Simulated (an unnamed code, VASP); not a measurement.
**MgO in VASP and in the unnamed code**

```xyz
4
Lattice="3.3078 0.0000 0.0000 -1.6539 2.8646 0.0000 0.0000 0.0000 4.9829" Properties=species:S:1:pos:R:3 pbc="T T T"
Mg    0.0000    1.9098    0.0108
Mg    1.6539    0.9549    2.5022
O     0.0000    1.9098    2.0053
O     1.6539    0.9549    4.4968
```

Alike in both runs: task single point; functional LDA; k mesh 6 × 6 × 4; no spin polarisation.

|  | VASP | unnamed code |
| --- | --- | --- |
| version | VASP 6.6.1 | unnamed code |
| potentials or method | VASP PAW LDA potentials, release 64 (Mg_sv, O) | plane waves, PAW |
| plane-wave cutoff (eV) | 600 | 420 |
| occupations | gaussian, width 0.01 eV | fixed |
| valence electrons in the cell | 32 | 32 |

```csv
,VASP,unnamed code,unnamed code less VASP
gap on the k mesh at the Fermi level (eV),3.37,3.36,-0.013
```

LDA's correlation is that of Perdew and Zunger in VASP and of Perdew and Wang (1992) in the unnamed code.

Noted on VASP's run: the cutoff is short for stress, so the pressure is rough.

Refining the calculation:

A setting needs another look in the VASP run above. ENCUT = 600 eV leaves little margin over the default cutoff (ENMAX) of the Mg_sv potential. An incomplete basis shows most in the stress, where it acts as a false pressure (Pulay stress), and so also in a relaxed cell. The usual choice for stresses is about 1.3 times the largest ENMAX.

So the calculation was run again with this line in the INCAR, all else as before:

```
ENCUT = 650
```

|  | first run | second run |
| --- | --- | --- |
| pressure (GPa) | -4.03 | -4.34 |
| gap on the k mesh (eV) | 3.37 | 3.37 |

With the change the pressure falls by 0.31 GPa. As far as this setting goes, the second run's values are the better ones. The other settings and the input cell are as before, and weren't tested.

Both runs used VASP 6.6.1, the later one in a build with local bug fixes that don't change this comparison.

Command line of the VASP run:

```sh
cat potpaw_LDA.64/Mg_sv/POTCAR potpaw_LDA.64/O/POTCAR > POTCAR
mpirun -np 1 vasp_std > vasp.out
```
